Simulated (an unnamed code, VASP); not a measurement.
# SnS2 in two plane-wave programs

Wanted: the spread between two codes on one cell, functional and k mesh. The cell is taken from a series of runs on this material, whose earlier steps may have relaxed, scaled, displaced or heated it; both programs get it as it stands. Other levels of theory on this material are compared in a session of their own.

Main program and level: unnamed code; plane waves, with VASP 6.6.1 beside it; PBE.

**1. The starting structure**

The cell holds 3 atoms: 1 Sn and 2 S. Cell: a = 3.506 Å, b = 3.506 Å, c = 30.000 Å, α = 90.0°, β = 90.0°, γ = 120.0°. Vacuum lies along c.

Coordinates:

```xyz
3
Lattice="3.5062 0.0000 0.0000 -1.7531 3.0365 0.0000 0.0000 0.0000 30.0000" Properties=species:S:1:pos:R:3
Sn    0.0000    2.0243   10.0000
S     1.7531    1.0122   11.6278
S     1.7531    1.0122    8.3722
```

**2. VASP: zone-centre phonons, PBE**

Second derivatives magnify differences that forces hide, and they need a tight electronic threshold.

Lines of VASP's logs that name or quote its potential files are left out.

INCAR

```
SYSTEM = SnS2
PREC = Accurate
ENCUT = 500
EDIFF = 1E-08
NELM = 120
ISMEAR = 0
SIGMA = 0.01
LREAL = .FALSE.
ALGO = Normal
GGA = PE
NBANDS = 19
LORBIT = 11
LWAVE = .FALSE.
LCHARG = .FALSE.
ISIF = 2
LDIPOL = .TRUE.
IDIPOL = 3
DIPOL = 0.5 0.5 0.333
LVHAR = .TRUE.
IBRION = 8
LASPH = .TRUE.
GGA_COMPAT = .FALSE.
EFERMI = MIDGAP
NELMDL = -8
KPAR = 2
```

POSCAR

```
SnS2
1.0
    3.5062430350      0.0000000000      0.0000000000
   -1.7531215175      3.0364955402      0.0000000000
    0.0000000000      0.0000000000     30.0000000000
Sn S
1 2
Direct
    0.3333333333      0.6666666667      0.3333333333
    0.6666666667      0.3333333333      0.3875945044
    0.6666666667      0.3333333333      0.2790721623
```

KPOINTS

```
Automatic mesh
0
Gamma
9 9 1
0 0 0
```

Potentials, in the order of the species: Sn_d and S (PBE family, release 64).

Command:

```bash
$ mpirun -np 2 vasp_std
```

Numbers of over 12 decimals in the logs are rounded to 6 here.

The program printed:

```text
[banner, memory and clock lines left out]
running    2 mpi-ranks, on    1 nodes
 distrk:  each k-point on    1 cores,    2 groups
 distr:  one band on    1 cores,    1 groups

 POSCAR found type information on POSCAR SnS
 POSCAR found :  2 types and       3 ions
 LDA part: xc-table for (Slater+PW92), standard interpolation
 POSCAR, INCAR and KPOINTS ok, starting setup
 FFT: planning ... GRIDC
 FFT: planning ... GRID_SOFT
 FFT: planning ... GRID
 WAVECAR not read
 entering main loop
       N       E                     dE             d eps       ncg     rms          rms(c)
DAV:   1     0.185643842015E+03    0.18564E+03   -0.10445E+04   536   0.101E+03
DAV:   2     0.103020669606E+02   -0.17534E+03   -0.17159E+03   618   0.226E+02
DAV:   3    -0.121712086981E+02   -0.22473E+02   -0.22408E+02   564   0.940E+01
DAV:   4    -0.129004828789E+02   -0.72927E+00   -0.72784E+00   652   0.201E+01
DAV:   5    -0.129150327312E+02   -0.14550E-01   -0.14543E-01   735   0.276E+00
DAV:   6    -0.129152288085E+02   -0.19608E-03   -0.19607E-03   654   0.258E-01
DAV:   7    -0.129152339134E+02   -0.51049E-05   -0.51048E-05   726   0.414E-02
DAV:   8    -0.129152339977E+02   -0.84339E-07   -0.84312E-07   681   0.509E-03    0.868E+00
DAV:   9    -0.123221050574E+02    0.59313E+00   -0.13800E+00   679   0.121E+01    0.630E+00
DAV:  10    -0.122936900993E+02    0.28415E-01   -0.54710E-01   578   0.460E+00    0.904E-01
DAV:  11    -0.122804343683E+02    0.13256E-01   -0.83454E-02   636   0.265E+00    0.725E-01
DAV:  12    -0.122805808019E+02   -0.14643E-03   -0.52714E-03   528   0.470E-01    0.203E-01
DAV:  13    -0.122805991949E+02   -0.18393E-04   -0.74430E-04   723   0.235E-01    0.122E-01
DAV:  14    -0.122806481624E+02   -0.48968E-04   -0.14818E-04   538   0.743E-02    0.462E-02
[...]
DAV:  22    -0.122807875771E+02   -0.20230E-05   -0.25853E-08   500   0.967E-04    0.430E-04
DAV:  23    -0.122807892215E+02   -0.16444E-05   -0.22604E-08   488   0.600E-04    0.612E-04
DAV:  24    -0.122807900360E+02   -0.81442E-06   -0.14494E-08   486   0.391E-04    0.127E-04
DAV:  25    -0.122807902154E+02   -0.17943E-06   -0.50665E-10   532   0.194E-04    0.127E-04
DAV:  26    -0.122807904731E+02   -0.25770E-06   -0.23374E-09   487   0.161E-04    0.400E-05
DAV:  27    -0.122807905199E+02   -0.46770E-07    0.37545E-11   497   0.103E-04    0.404E-05
DAV:  28    -0.122807905572E+02   -0.37359E-07   -0.49035E-11   473   0.723E-05    0.279E-05
DAV:  29    -0.122807905616E+02   -0.44065E-08    0.25191E-10   449   0.354E-05
   1 F= -.12280791E+02 E0= -.12280791E+02  d E =0.000000E+00
 Linear response reoptimize wavefunctions to high precision
DAV:   1    -0.122807905639E+02   -0.22533E-08    0.28707E-10   458   0.187E-05
DAV:   2    -0.122807905639E+02    0.18190E-10    0.28612E-10   352   0.880E-06
 Linear response DOF=           4
 Linear response progress:
  Degree of freedom:   1/  4
       N       E                     dE             d eps       ncg     rms          rms(c)
RMM:   1    -0.204941853268E+00   -0.20494E+00    0.11257E+00  1835   0.152E+01
RMM:   2    -0.210128243805E+00   -0.51864E-02   -0.17007E-02  2757   0.104E+00    0.904E-02
RMM:   3    -0.209994447116E+00    0.13380E-03   -0.14613E-03  2937   0.265E-01    0.502E-02
RMM:   4    -0.209662813661E+00    0.33163E-03   -0.14372E-04  3045   0.938E-02    0.213E-02
RMM:   5    -0.209522650314E+00    0.14016E-03   -0.26446E-05  3041   0.373E-02    0.533E-03
RMM:   6    -0.209527309041E+00   -0.46587E-05   -0.38722E-06  3338   0.151E-02    0.228E-03
RMM:   7    -0.209534339780E+00   -0.70307E-05   -0.35957E-07  3376   0.596E-03    0.496E-04
RMM:   8    -0.209537700019E+00   -0.33602E-05    0.48808E-08  3514   0.253E-03    0.127E-04
RMM:   9    -0.209538378548E+00   -0.67853E-06    0.14283E-07  3401   0.103E-03    0.495E-05
RMM:  10    -0.209538309316E+00    0.69231E-07    0.26778E-08  3512   0.479E-04    0.183E-05
RMM:  11    -0.209538393864E+00   -0.84547E-07    0.60830E-08  3421   0.210E-04    0.727E-06
RMM:  12    -0.209538351939E+00    0.41924E-07    0.36898E-08  3541   0.102E-04    0.327E-06
RMM:  13    -0.209538312053E+00    0.39886E-07    0.12990E-08  3427   0.516E-05    0.999E-07
RMM:  14    -0.209538301834E+00    0.10219E-07    0.80216E-09  3353   0.272E-05    0.550E-07
RMM:  15    -0.209538298128E+00    0.37060E-08    0.56241E-09  2675   0.149E-05    0.537E-07
 first order change of Fermi-energy  -0.17738E+00
 force on displaced ion       1 direction 1 :  -6.015  -0.000   0.000
 Linear response progress:
  Degree of freedom:   2/  4
       N       E                     dE             d eps       ncg     rms          rms(c)
RMM:   1    -0.266753902754E+00   -0.26675E+00    0.16716E+00   620   0.152E+01
RMM:   2    -0.268481032593E+00   -0.17271E-02   -0.37836E-02   901   0.142E+00    0.542E-01
RMM:   3    -0.240900287841E+00    0.27581E-01   -0.50551E-02   929   0.852E-01    0.371E-01
RMM:   4    -0.233900548143E+00    0.69997E-02   -0.57143E-03   905   0.351E-01    0.154E-01
RMM:   5    -0.232648415081E+00    0.12521E-02   -0.14599E-03   917   0.173E-01    0.136E-01
RMM:   6    -0.232431031286E+00    0.21738E-03   -0.14277E-04   940   0.617E-02    0.653E-02
RMM:   7    -0.231876810940E+00    0.55422E-03   -0.54710E-04   889   0.112E-01    0.283E-02
RMM:   8    -0.231885689044E+00   -0.88781E-05   -0.96194E-06   976   0.288E-02    0.137E-02
RMM:   9    -0.231912958870E+00   -0.27270E-04   -0.22079E-05   916   0.150E-02    0.144E-02
RMM:  10    -0.231971973085E+00   -0.59014E-04   -0.91418E-06   915   0.111E-02    0.176E-02
RMM:  11    -0.232001893968E+00   -0.29921E-04   -0.89071E-06   873   0.769E-03    0.952E-03
RMM:  12    -0.232014842969E+00   -0.12949E-04    0.60987E-07   943   0.343E-03    0.539E-03
RMM:  13    -0.232022854614E+00   -0.80116E-05   -0.32344E-06   938   0.239E-03    0.405E-03
RMM:  14    -0.232023272631E+00   -0.41802E-06   -0.30216E-06   941   0.129E-03    0.211E-03
RMM:  15    -0.232021199801E+00    0.20728E-05   -0.20873E-07   939   0.936E-04    0.991E-04
RMM:  16    -0.232019370351E+00    0.18294E-05   -0.53851E-07   957   0.385E-04    0.790E-04
RMM:  17    -0.232017504201E+00    0.18661E-05   -0.13216E-07   932   0.244E-04    0.323E-04
RMM:  18    -0.232016375955E+00    0.11282E-05   -0.46534E-08   933   0.158E-04    0.103E-04
RMM:  19    -0.232015919315E+00    0.45664E-06    0.11373E-07   948   0.864E-05    0.601E-05
RMM:  20    -0.232015833862E+00    0.85453E-07   -0.36700E-08   920   0.413E-05    0.571E-05
RMM:  21    -0.232015802792E+00    0.31071E-07   -0.26375E-08   887   0.286E-05    0.379E-05
RMM:  22    -0.232015806818E+00   -0.40262E-08   -0.76675E-09   956   0.153E-05    0.248E-05
 first order change of Fermi-energy   0.14069E+00
 force on displaced ion       1 direction 3 :  -0.000   0.000 -12.643
 Linear response progress:
  Degree of freedom:   3/  4
       N       E                     dE             d eps       ncg     rms          rms(c)
RMM:   2    -0.992362456101E-01    0.76418E-03   -0.45073E-03  2737   0.442E-01    0.126E-01
RMM:   3    -0.997341769700E-01   -0.49793E-03   -0.46644E-04  2981   0.134E-01    0.580E-02
RMM:   4    -0.100180493442E+00   -0.44632E-03   -0.96498E-05  3064   0.597E-02    0.151E-02
RMM:   5    -0.100282036578E+00   -0.10154E-03   -0.86643E-06  3184   0.189E-02    0.688E-03
RMM:   6    -0.100264171891E+00    0.17865E-04   -0.99700E-07  3169   0.585E-03    0.308E-03
RMM:   7    -0.100278644658E+00   -0.14473E-04   -0.20395E-07  3159   0.251E-03    0.279E-04
RMM:   8    -0.100276645363E+00    0.19993E-05   -0.44869E-10  3390   0.746E-04    0.125E-04
RMM:   9    -0.100275805480E+00    0.83988E-06    0.13192E-07  3234   0.278E-04    0.384E-05
RMM:  10    -0.100276174284E+00   -0.36880E-06    0.11558E-08  3468   0.982E-05    0.245E-05
RMM:  11    -0.100276288083E+00   -0.11380E-06    0.13109E-07  3407   0.358E-05    0.141E-05
RMM:  12    -0.100276288003E+00    0.80677E-10    0.64385E-08  3277   0.182E-05    0.446E-06
 first order change of Fermi-energy   0.88591E-01
 force on displaced ion       2 direction 1 :  -0.934  -0.001  -0.000
 Linear response progress:
  Degree of freedom:   4/  4
       N       E                     dE             d eps       ncg     rms          rms(c)
RMM:   1    -0.173228996046E+00   -0.17323E+00   -0.10498E-01  1088   0.229E+00
RMM:   2    -0.138752577769E+00    0.34476E-01   -0.17913E-02   940   0.715E-01    0.281E-01
RMM:   3    -0.136628301605E+00    0.21243E-02   -0.52558E-03   860   0.290E-01    0.152E-01
RMM:   4    -0.136152682942E+00    0.47562E-03   -0.67709E-04   877   0.130E-01    0.545E-02
RMM:   5    -0.136291424415E+00   -0.13874E-03   -0.75089E-05   947   0.460E-02    0.289E-02
RMM:   6    -0.136478189272E+00   -0.18676E-03   -0.22475E-05   911   0.225E-02    0.935E-03
RMM:   7    -0.136581972000E+00   -0.10378E-03   -0.50377E-06   907   0.978E-03    0.358E-03
RMM:   8    -0.136647348857E+00   -0.65377E-04   -0.21621E-06   893   0.517E-03    0.165E-03
RMM:   9    -0.136680033624E+00   -0.32685E-04   -0.30001E-06   910   0.261E-03    0.977E-04
RMM:  10    -0.136718490931E+00   -0.38457E-04   -0.24709E-06   870   0.291E-03    0.536E-04
RMM:  11    -0.136725515238E+00   -0.70243E-05   -0.23660E-06   955   0.106E-03    0.239E-04
RMM:  12    -0.136730652176E+00   -0.51369E-05   -0.26264E-07   942   0.110E-03    0.126E-04
RMM:  13    -0.136730180594E+00    0.47158E-06   -0.23209E-07   927   0.571E-04    0.751E-05
RMM:  14    -0.136728953715E+00    0.12269E-05    0.91755E-07   936   0.421E-04    0.733E-05
RMM:  15    -0.136727660792E+00    0.12929E-05   -0.49544E-07   950   0.157E-04    0.222E-05
RMM:  16    -0.136726701928E+00    0.95886E-06   -0.36885E-07   908   0.123E-04    0.141E-05
RMM:  17    -0.136726184243E+00    0.51768E-06    0.27891E-07   900   0.763E-05    0.665E-06
RMM:  18    -0.136726001934E+00    0.18231E-06    0.20028E-07   903   0.432E-05    0.621E-06
RMM:  19    -0.136725995399E+00    0.65350E-08   -0.66526E-08   891   0.260E-05    0.242E-06
 first order change of Fermi-energy   0.82280E-01
 force on displaced ion       2 direction 3 :  -0.000  -0.000 -14.006
 Linear response finished
```

Parts of OUTCAR (step 2):

```text
ion  position               nearest neighbor table
   1  0.333  0.667  0.333-   3 2.60   3 2.60   3 2.60   2 2.60   2 2.60   2 2.60
   2  0.667  0.333  0.388-   1 2.60   1 2.60   1 2.60
   3  0.667  0.333  0.279-   1 2.60   1 2.60   1 2.60

  LATTYP: Found a hexagonal cell.
 ALAT       =     3.5062430350
 C/A-ratio  =     8.5561667290

 Subroutine GETGRP returns: Found 12 space group operations
 (whereof  6 operations were pure point group operations)

The static configuration has the point symmetry C_3v.
 The point group associated with its full space group is D_3h.

 Found     12 irreducible k-points:

   k-points           NKPTS =     12   k-points in BZ     NKDIM =     12   number of bands    NBANDS=     19

   dimension x,y,z NGX =    28 NGY =   28 NGZ =  224
   dimension x,y,z NGXF=    56 NGYF=   56 NGZF=  448

   ENCUT  =  500.0 eV  36.75 Ry    6.06 a.u.   6.39  6.39 54.70*2*pi/ulx,y,z

   NELECT =      26.0000    total number of electrons

 k-points in reciprocal lattice and weights: Automatic mesh
   0.00000000  0.00000000  0.00000000       0.012
   0.11111111 -0.00000000  0.00000000       0.074
   0.22222222 -0.00000000  0.00000000       0.074
   0.33333333  0.00000000  0.00000000       0.074
   0.44444444 -0.00000000  0.00000000       0.074
   0.11111111  0.11111111  0.00000000       0.074
   0.22222222  0.11111111  0.00000000       0.148
   0.33333333  0.11111111  0.00000000       0.148
   0.44444444  0.11111111  0.00000000       0.074
   0.22222222  0.22222222  0.00000000       0.074
   0.33333333  0.22222222  0.00000000       0.148
   0.33333333  0.33333333  0.00000000       0.025

 dipolmoment           0.000000      0.000000     -0.000000 electrons x Angstroem

 average (electrostatic) potential at core
       1-110.8602       2 -94.6206       3 -94.6206

  Total        2.5082418      2.5082418     -0.0635834      0.0000000      0.0000000      0.0000000
  in kB       12.5818372     12.5818372     -0.3189468      0.0000000      0.0000000      0.0000000
  external PRESSURE =       8.2815758 kB  Pullay stress =       0.0000000 kB

  energy-cutoff  :      500.00
  volume of cell :      319.40
      direct lattice vectors                 reciprocal lattice vectors
     3.506243035  0.000000000  0.000000000     0.285205558  0.164663505  0.000000000
    -1.753121517  3.036495540  0.000000000     0.000000000  0.329327011  0.000000000
     0.000000000  0.000000000 30.000000000     0.000000000  0.000000000  0.033333333

 POSITION                                       TOTAL-FORCE (eV/Angst)
 -----------------------------------------------------------------------------------
     -0.00000      2.02433     10.00000        -0.000000      0.000000      0.000000
      1.75312      1.01217     11.62784         0.000000     -0.000000     -0.011612
      1.75312      1.01217      8.37216         0.000000     -0.000000      0.011612
 -----------------------------------------------------------------------------------
    total drift:                               -0.000000      0.000000     -0.000006

 Eigenvectors and eigenvalues of the dynamical matrix
 ----------------------------------------------------

   1 f  =   11.295393 THz    70.971048 2PiTHz  376.773759 cm-1    46.713971 meV
             X         Y         Z           dx          dy          dz
     -0.000000  2.024330 10.000000    -0.000000   -0.000000   -0.469690
      1.753122  1.012165 11.627835     0.000000    0.000000    0.624256
      1.753122  1.012165  8.372165     0.000000    0.000000    0.624256

   2 f  =   10.708207 THz    67.281650 2PiTHz  357.187345 cm-1    44.285567 meV
             X         Y         Z           dx          dy          dz
     -0.000000  2.024330 10.000000    -0.000000   -0.000000    0.000000
      1.753122  1.012165 11.627835     0.000000    0.000000    0.707107
      1.753122  1.012165  8.372165     0.000000    0.000000   -0.707107

   3 f  =    5.953443 THz    37.406586 2PiTHz  198.585484 cm-1    24.621451 meV
             X         Y         Z           dx          dy          dz
     -0.000000  2.024330 10.000000    -0.000001   -0.591079   -0.000000
      1.753122  1.012165 11.627835     0.000000    0.570362   -0.000000
      1.753122  1.012165  8.372165     0.000000    0.570362   -0.000000

   4 f  =    5.953443 THz    37.406586 2PiTHz  198.585484 cm-1    24.621451 meV
             X         Y         Z           dx          dy          dz
     -0.000000  2.024330 10.000000    -0.591079    0.000001    0.000000
      1.753122  1.012165 11.627835     0.570362   -0.000000   -0.000000
      1.753122  1.012165  8.372165     0.570362   -0.000000    0.000000

   5 f/i=    0.008588 THz     0.053962 2PiTHz    0.286474 cm-1     0.035518 meV
             X         Y         Z           dx          dy          dz
     -0.000000  2.024330 10.000000    -0.800176    0.101703   -0.000000
      1.753122  1.012165 11.627835    -0.414621    0.052698   -0.000000
      1.753122  1.012165  8.372165    -0.414621    0.052698   -0.000000

   6 f/i=    0.008588 THz     0.053962 2PiTHz    0.286474 cm-1     0.035518 meV
             X         Y         Z           dx          dy          dz
     -0.000000  2.024330 10.000000     0.101703    0.800176   -0.000000
      1.753122  1.012165 11.627835     0.052698    0.414621   -0.000000
      1.753122  1.012165  8.372165     0.052698    0.414621   -0.000000

   7 f/i=    1.648250 THz    10.356259 2PiTHz   54.979697 cm-1     6.816611 meV
             X         Y         Z           dx          dy          dz
     -0.000000  2.024330 10.000000    -0.000000    0.000000    0.882832
      1.753122  1.012165 11.627835    -0.000000    0.000000    0.332121
      1.753122  1.012165  8.372165     0.000000   -0.000000    0.332121

   8 f/i=    2.971559 THz    18.670858 2PiTHz   99.120549 cm-1    12.289376 meV
             X         Y         Z           dx          dy          dz
     -0.000000  2.024330 10.000000    -0.000000    0.000000   -0.000000
      1.753122  1.012165 11.627835    -0.707107   -0.000001   -0.000000
      1.753122  1.012165  8.372165     0.707107    0.000001   -0.000000

   9 f/i=    2.971559 THz    18.670858 2PiTHz   99.120549 cm-1    12.289376 meV
             X         Y         Z           dx          dy          dz
     -0.000000  2.024330 10.000000    -0.000000   -0.000000   -0.000000
      1.753122  1.012165 11.627835     0.000001   -0.707107   -0.000000
      1.753122  1.012165  8.372165    -0.000001    0.707107    0.000000

 ELASTIC MODULI CONTR FROM IONIC RELAXATION (kBar)
 Direction    XX          YY          ZZ          XY          YZ          ZX
 --------------------------------------------------------------------------------
 XX         -20.1366    -10.8990    -83.3904     -0.0000      0.0000      0.0000
 YY         -10.8990    -20.1366    -83.3904      0.0000      0.0000     -0.0000
 ZZ         -83.3904    -83.3904   -448.1269      0.0000      0.0000      0.0000
 XY          -0.0000      0.0000      0.0000     -4.6188     -0.0000     -0.0000
 YZ           0.0000      0.0000      0.0000     -0.0000      0.0000     -0.0000
 ZX           0.0000     -0.0000      0.0000     -0.0000     -0.0000      0.0000
 --------------------------------------------------------------------------------

 vacuum level on the upper side and lower side of the slab         2.409         2.409
```

Energies printed during the response cycles are not total energies of the cell.

**Rerun: the dipole correction in a response run**

The input of VASP's phonon run in step 2 combines linear response (IBRION = 8) with the dipole correction (LDIPOL). VASP doesn't warn of that, but in this version the combination can spoil the modes that move atoms along the normal. The modes show it: a free slab can be moved in any direction at no cost, so three of them must be zero, yet only two lie within 10 cm⁻¹ of zero.

The rerun leaves the dipole correction out. Changes to INCAR:

```diff
-LDIPOL = .TRUE.
-IDIPOL = 3
-DIPOL = 0.5 0.5 0.333
-LVHAR = .TRUE.
-KPAR = 2
+KPAR = 4
```

KPAR shares the k points among the ranks. Before and after:

| run | LDIPOL |
| --- | --- |
| first run | on |
| rerun | off |
| finite displacements | on |

The modes in cm⁻¹, with imaginary ones negative and each column sorted, so that a row need not be the same vibration throughout:

| no. | first run | rerun | finite displacements |
| --- | --- | --- | --- |
| 1 | -99.1 | -99.1 | -99.2 |
| 2 | -99.1 | -99.1 | -99.2 |
| 3 | -55.0 | -0.3 | -0.1 |
| 4 | -0.3 | -0.3 | -0.1 |
| 5 | -0.3 | -0.2 | -0.1 |
| 6 | 198.6 | 198.6 | 198.7 |
| 7 | 198.6 | 198.6 | 198.7 |
| 8 | 357.2 | 357.0 | 357.0 |
| 9 | 376.8 | 358.9 | 359.6 |

Finite displacements (IBRION = 6) are an independent check, and do work with the dipole correction. Row by row, the rerun and that check differ by at most 0.7 cm⁻¹. The first run was on 2 MPI ranks of Intel Xeon Platinum 8488C (Sapphire Rapids), shared host. The new runs used another build of VASP 6.6.1, on 4 MPI ranks of AMD EPYC (Zen 4) in a virtual machine, shared host.

Row by row, the first run and the rerun differ most at no. 3 (-55.0 against -0.3 cm⁻¹) and no. 9 (376.8 against 358.9 cm⁻¹). The new values replace the first ones. The other numbers above are still those of the first settings.

[end of part 1 of 2]

[Lines on the potential files, build, host, timing and source positions are cut from VASP's logs without a mark.]

[Logs are printed without paths, hosts, clocks, repeated set-up lines and the standing remarks that a program may print on its own settings, such as how far it seeks lower states.]

[Hosts, paths, dates, database ids (printed as entryN), source tags and the programs' standing remarks are cut or masked in the printed files.]

[VASP runs that did not converge can be left out without a line of their own.]
